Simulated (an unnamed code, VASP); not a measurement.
## Cross-check of K2RbCoF6 between VASP and the unnamed code

Wanted: the spread between two codes on one cell, functional and k mesh. The cell is taken from a series of runs on this material, whose earlier steps may have relaxed, scaled, displaced or heated it; both programs get it as it stands.

Program: the unnamed code. Level of theory: plane waves, with VASP 6.6.1 beside it; G0W0 gap at HSE06 form with 10 % exact exchange, screening 0.2078 1/A. Results are calculated unless marked as measured.

In doubt: one-shot GW on d or f shells is unsure (step 3), so the values of those runs are not to be relied on.

## Step 1: Set-up

Symmetry: Fm-3m, No. 225, cubic system. The conventional cell has a = 8.955 Å, b = 8.955 Å, c = 8.955 Å, α = 90.00°, β = 90.00°, γ = 90.00°. K has 12 F at 3.19 Å nearest. Nearest to Rb lie 6 F at 2.61 Å. Nearest to Co lie 6 F at 1.87 Å. F has 1 Co at 1.87 Å and 1 Rb at 2.61 Å and 4 K at 3.19 Å nearest. Farther neighbours and most contacts between anions are not listed.

## Step 2: VASP: G0W0 gap, HSE06 form with 10 % exact exchange, screening 0.2078 1/A

Quasiparticle shifts depend on high empty states and on the cores, so they are the hardest test of two PAW sets.

Lines of VASP's logs that name or quote its potential files are left out.

The run reads the wave functions of an earlier VASP run, which isn't shown here.

File INCAR:

```
SYSTEM = K2RbCoF6
PREC = Accurate
ENCUT = 520
ISMEAR = 0
SIGMA = 0.01
LREAL = .FALSE.
LHFCALC = .TRUE.
AEXX = 0.25
GGA = PE
HFSCREEN = 0.2
LASPH = .TRUE.
NBANDS = 791
PRECFOCK = Fast
ALGO = EVGW0
NELMGW = 1
ENCUTGW = 150
NOMEGA = 64
NBANDSGW = 51
LWAVE = .FALSE.
LCHARG = .FALSE.
```

File POSCAR:

```
K2RbCoF6
1.0
    0.0000000000      4.4773684629      4.4773684629
    4.4773684629      0.0000000000      4.4773684629
    4.4773684629      4.4773684629      0.0000000000
K Rb Co F
2 1 1 6
Direct
    0.7500000000      0.7500000000      0.7500000000
    0.2500000000      0.2500000000      0.2500000000
    0.5000000000      0.5000000000      0.5000000000
    0.0000000000      0.0000000000      0.0000000000
    0.7912580000      0.2087420000      0.2087420000
    0.2087420000      0.2087420000      0.7912580000
    0.2087420000      0.7912580000      0.7912580000
    0.2087420000      0.7912580000      0.2087420000
    0.7912580000      0.2087420000      0.7912580000
    0.7912580000      0.7912580000      0.2087420000
```

File KPOINTS:

```
Automatic mesh
0
Gamma
2 2 2
0 0 0
```

Potentials, in the order of the species: K_sv_GW, Rb_sv_GW, Co_sv_GW and F_GW (PBE family, release 64).

Launch:

```bash
$ export OMP_NUM_THREADS=3
$ mpirun -np 1 vasp_std
```

Numbers of over 12 decimals in the logs are rounded to 6 here.

The program printed:

```text
[banner, memory and clock lines left out]
running    1 mpi-ranks, on    1 nodes
 distrk:  each k-point on    1 cores,    1 groups
 distr:  one band on    1 cores,    1 groups
 Offloading initialized ...    1 GPUs detected
 POSCAR found type information on POSCAR K RbCoF
 POSCAR found :  4 types and      10 ions
|                                                                             |
|           W    W    AA    RRRRR   N    N  II  N    N   GGGG   !!!           |
|           W    W   A  A   R    R  NN   N  II  NN   N  G    G  !!!           |
|           W    W  A    A  R    R  N N  N  II  N N  N  G       !!!           |
|           W WW W  AAAAAA  RRRRR   N  N N  II  N  N N  G  GGG   !            |
|           WW  WW  A    A  R   R   N   NN  II  N   NN  G    G                |
|           W    W  A    A  R    R  N    N  II  N    N   GGGG   !!!           |
|                                                                             |
|     The default for ENCUTGWSOFT is different in this version of VASP.       |
|     please manually set ENCUTGWSOFT =150 in the INCAR file.                 |
|                                                                             |

 LDA part: xc-table for (Slater+PW92), standard interpolation
 found WAVECAR, reading the header
 POSCAR, INCAR and KPOINTS ok, starting setup
 FFT: planning ... GRIDC
 FFT: planning ... GRID_SOFT
 FFT: planning ... GRID
 reading WAVECAR
 the WAVECAR file was read successfully
 initial charge from wavefunction

 The Fermi energy was updated, please check that it is located mid-gap
 values below the HOMO (VB) or above the LUMO (CB) will cause erroneous energies
 E-fermi :   1.1239

 calculate exact exchange contribution
 the WAVEDER file was read successfully
energies w=
    0.000    0.000    2.341    0.000    4.678    0.000    7.006    0.000
    9.321    0.000   11.620    0.000   13.900    0.000   16.158    0.000
   18.391    0.000   20.598    0.000   22.779    0.000   24.932    0.000
   27.059    0.000   29.159    0.000   31.233    0.000   33.283    0.000
   35.310    0.000   37.318    0.000   39.307    0.000   41.280    0.000
   43.241    0.000   45.192    0.000   47.136    0.000   49.076    0.000
   51.017    0.000   52.961    0.000   54.913    0.000   56.876    0.000
   58.855    0.000   60.854    0.000   62.879    0.000   64.933    0.000
   67.023    0.000   69.154    0.000   71.333    0.000   73.567    0.000
   75.863    0.000   78.229    0.000   80.675    0.000   83.211    0.000
   85.848    0.000   88.598    0.000   91.477    0.000   94.501    0.000
   97.687    0.000  101.057    0.000  104.635    0.000  108.450    0.000
  112.534    0.000  116.927    0.000  121.673    0.000  126.827    0.000
  132.455    0.000  138.634    0.000  145.460    0.000  153.053    0.000
  161.560    0.000  171.167    0.000  182.112    0.000  194.707    0.000
  209.363    0.000  226.637    0.000  247.300    0.000  272.458    0.000
 responsefunction array rank=     754
 LDA part: xc-table for (Slater+PW92), standard interpolation

 allocating  64 responsefunctions rank=   754
 shmem allocating  64 responsefunctions rank=   754
 response function shared by NCSHMEM nodes    1
 Doing            64  frequencies on each core in blocks of            64
NQ=   1    0.0000    0.0000    0.0000,
|.........|.........|.........|.........|.........|.........|.........|.........
 performed        756000 updates of chi_q(r,r)
 total number of BLAS operations       3181.80 Gflops
NQ=   2    0.5000    0.0000    0.0000,
|.........|.........|.........|.........|.........|.........|.........|.........
 performed       1916000 updates of chi_q(r,r)
 total number of BLAS operations       8457.99 Gflops
NQ=   3    0.5000    0.5000    0.0000,
|.........|.........|.........|.........|.........|.........|.........|.........
 performed       2995000 updates of chi_q(r,r)
 total number of BLAS operations      13186.62 Gflops
 resolving degeneracies of screened two electron integrals

 calculate QP shifts <psi_nk| G(iteration)W_0 |psi_nk>: iteration 1
 entering main loop
```

Parts of OUTCAR (step 2):

```text
ion  position               nearest neighbor table
   1  0.750  0.750  0.750-
   2  0.250  0.250  0.250-
   3  0.500  0.500  0.500-   5 2.61   6 2.61   7 2.61   8 2.61   9 2.61  10 2.61
   4  0.000  0.000  0.000-   5 1.87   6 1.87   7 1.87   8 1.87   9 1.87  10 1.87
   5  0.791  0.209  0.209-   4 1.87   3 2.61
   6  0.209  0.209  0.791-   4 1.87   3 2.61
   7  0.209  0.791  0.791-   4 1.87   3 2.61
   8  0.209  0.791  0.209-   4 1.87   3 2.61
   9  0.791  0.209  0.791-   4 1.87   3 2.61
  10  0.791  0.791  0.209-   4 1.87   3 2.61

  LATTYP: Found a face centered cubic cell.
 ALAT       =     8.9547369258

 Subroutine GETGRP returns: Found 48 space group operations
 (whereof 48 operations were pure point group operations)

The static configuration has the point symmetry O_h .

 Found      3 irreducible k-points:

   k-points           NKPTS =      3   k-points in BZ     NKDIM =      8   number of bands    NBANDS=    791

   dimension x,y,z NGX =    48 NGY =   48 NGZ =   48
   dimension x,y,z NGXF=    96 NGYF=   96 NGZF=   96

   ENCUT  =  520.0 eV  38.22 Ry    6.18 a.u.  11.77 11.77 11.77*2*pi/ulx,y,z

   NELECT =      86.0000    total number of electrons

  energy-cutoff  :      520.00
  volume of cell :      179.51
      direct lattice vectors                 reciprocal lattice vectors
     0.000000000  4.477368463  4.477368463    -0.111672739  0.111672739  0.111672739
     4.477368463  0.000000000  4.477368463     0.111672739 -0.111672739  0.111672739
     4.477368463  4.477368463  0.000000000     0.111672739  0.111672739 -0.111672739

 k-points in reciprocal lattice and weights: Automatic mesh
   0.00000000  0.00000000  0.00000000       0.125
   0.50000000  0.00000000  0.00000000       0.500
   0.50000000  0.50000000  0.00000000       0.375

 E-fermi :   1.1239

 QP shifts <psi_nk| G(iteration)W_0 |psi_nk>: iteration 1
 for sc-GW calculations column KS-energies equals QP-energies in previous step
 and V_xc(KS)=  KS-energies - (<T + V_ion + V_H > + <T+V_H+V_ion>^1  + <V_x>^1)
 k-point   1 :       0.0000    0.0000    0.0000
  band No.  KS-energies  QP-energies   sigma(KS)   V_xc(KS)     V^pw_x(r,r')   Z            occupation Imag(sigma)
    ...
     40      -2.8066      -3.8761     -25.8358     -24.5046     -30.6847       0.8034       2.0000       0.3931
     41      -1.6964      -2.0048     -30.2876     -29.8826     -36.8330       0.7616       2.0000       0.4899
     42      -1.6964      -2.0048     -30.2876     -29.8826     -36.8330       0.7616       2.0000       0.4899
     43      -1.6964      -2.0048     -30.2876     -29.8826     -36.8330       0.7616       2.0000       0.4899
     44       3.9023       5.8822     -23.3759     -25.9298     -17.9166       0.7752       0.0000      -0.4152
     45       3.9023       5.8822     -23.3759     -25.9298     -17.9166       0.7752       0.0000      -0.4152
     46       5.4598       6.3262      -6.1533      -7.1200      -3.4669       0.8963       0.0000      -0.1682
     47       8.6042      10.0225      -6.3274      -7.9094      -3.6687       0.8965       0.0000      -0.1823
    ...

 k-point   2 :       0.5000    0.0000    0.0000
  band No.  KS-energies  QP-energies   sigma(KS)   V_xc(KS)     V^pw_x(r,r')   Z            occupation Imag(sigma)
    ...
     40      -2.8734      -3.9549     -25.6926     -24.3434     -30.5258       0.8016       2.0000       0.3944
     41      -1.6574      -1.9710     -30.3399     -29.9298     -36.8756       0.7650       2.0000       0.4862
     42      -1.6328      -1.9483     -30.3978     -29.9887     -36.9331       0.7712       2.0000       0.4842
     43      -1.6328      -1.9483     -30.3978     -29.9887     -36.9331       0.7712       2.0000       0.4842
     44       4.0531       6.0015     -23.7442     -26.3214     -18.3261       0.7560       0.0000      -0.4234
     45       4.0531       6.0015     -23.7442     -26.3214     -18.3261       0.7560       0.0000      -0.4234
     46       7.2905       8.3178      -7.1591      -8.3137      -4.5874       0.8898       0.0000      -0.1793
     47       7.5163       8.5183      -6.7538      -7.8763      -4.0675       0.8926       0.0000      -0.1797
    ...

 k-point   3 :       0.5000    0.5000    0.0000
  band No.  KS-energies  QP-energies   sigma(KS)   V_xc(KS)     V^pw_x(r,r')   Z            occupation Imag(sigma)
    ...
     40      -2.8129      -3.8827     -25.8115     -24.4785     -30.6550       0.8026       2.0000       0.3929
     41      -1.7359      -2.0348     -30.2132     -29.8195     -36.7761       0.7591       2.0000       0.4947
     42      -1.5883      -1.9087     -30.4776     -30.0648     -37.0059       0.7760       2.0000       0.4812
     43      -1.5883      -1.9087     -30.4776     -30.0648     -37.0059       0.7760       2.0000       0.4812
     44       3.8361       5.7885     -22.9251     -25.4282     -17.4774       0.7800       0.0000      -0.4097
     45       3.9135       5.8806     -23.4665     -26.0285     -17.9965       0.7678       0.0000      -0.4169
     46       7.5744       8.6652      -7.0791      -8.3057      -4.5457       0.8893       0.0000      -0.1774
     47       8.1382       9.3417      -7.4573      -8.8148      -4.9376       0.8866       0.0000      -0.1810
    ...
```

This run has no spin polarisation, so a moment on Co, if there is one, isn't seen.

## Correction: the share of exact exchange, and the frequency grid

The two programs did not start from the same functional. The comparison was meant to have 10 % exact exchange, as the headings say and as the unnamed code was given, but the INCAR of VASP's run of step 2 has AEXX = 0.25. That is a valid input, so VASP had no reason to object, and the first comparison says nothing about the programs. The ground state, the empty bands and the GW step all have to be run again with the right share.

The frequency grid is coarse too. The input set NOMEGA = 64 and nothing else about the grid, which reaches 272 eV with a spacing of 2.30 eV near 10 eV. A coarse grid also brings a wide broadening, because the default CSHIFT goes as OMEGAMAX/NOMEGA, and that shifts the quasiparticle levels.

The rerun takes more frequencies, sets the end of the grid's dense part (OMEGAMAX), and fixes CSHIFT so that grid and broadening can be tested one at a time. After a fresh ground state and empty bands, the GW step runs with these changes:

```diff
-AEXX = 0.25
+AEXX = 0.1
-HFSCREEN = 0.2
+HFSCREEN = 0.2078
-NBANDS = 791
+NBANDS = 792
-NOMEGA = 64
+NOMEGA = 384
+MAXMEM = 1400
+OMEGAMAX = 30
+CSHIFT = 0.2
```

MAXMEM only caps each rank's memory. NBANDS is rounded up to a multiple of the ranks. Started by `mpirun -np 24 vasp_std`, it gives these band edges in OUTCAR:

```text
 k-point   3 :       0.5000    0.5000    0.0000
  band No.  KS-energies  QP-energies   sigma(KS)   V_xc(KS)     V^pw_x(r,r')   Z            occupation Imag(sigma)
    ...
     43       0.2074      -0.6333     -30.3086     -29.1564     -37.4793       0.7296       2.0000       0.0579
     44       3.2725       5.5635     -23.5336     -26.5721     -18.1650       0.7540       0.0000      -0.0618
```

One finer run alone wouldn't show convergence, so it is part of a series:

| run | NOMEGA | OMEGAMAX (eV) | CSHIFT (eV) | spacing near 10 eV (eV) | gap (eV) |
| --- | --- | --- | --- | --- | --- |
| first run | 64 | default | default | 2.30 | 7.697 |
| with AEXX mended | 64 | default | default | 1.30 | 6.383 |
| test | 192 | 30 | 0.4 | 0.30 | 6.163 |
| test | 192 | 30 | 0.2 | 0.30 | 6.199 |
| rerun | 384 | 30 | 0.2 | 0.15 | 6.197 |
| test | 384 | 30 | 0.1 | 0.15 | 6.274 |

Doubling the grid from 192 to 384 points moves the gap by 2 meV. Halving the broadening from 0.4 to 0.2 eV moves it by 37 meV, and halving it again by 77 meV. So the frequency integration is still uncertain by about 0.16 eV. Differences are taken before rounding. The first run was on 1 × NVIDIA H100 80GB HBM3 (shared with other runs) with 1 MPI rank × 3 threads of AMD EPYC 7R13 (Zen 3), shared host. The new runs used another build of VASP 6.6.1, on 24 MPI ranks of AMD EPYC (Zen 3) in a virtual machine, shared host.

The quasiparticle gap on this mesh is 6.20 eV, not 7.70 eV: the first set-up put it 1.50 eV (24 %) too high. The reruns keep the bands, response cutoff and k mesh of the first, so they say nothing about convergence in those.

(Continued in part 2 of 2.)

[Lines on the potential files, build, host, timing and source positions are cut from VASP's logs without a mark.]

[Logs are printed without paths, hosts, clocks, repeated set-up lines and the standing remarks that a program may print on its own settings, such as how far it seeks lower states.]

[Hosts, paths, dates, database ids (printed as entryN), source tags and the programs' standing remarks are cut or masked in the printed files.]
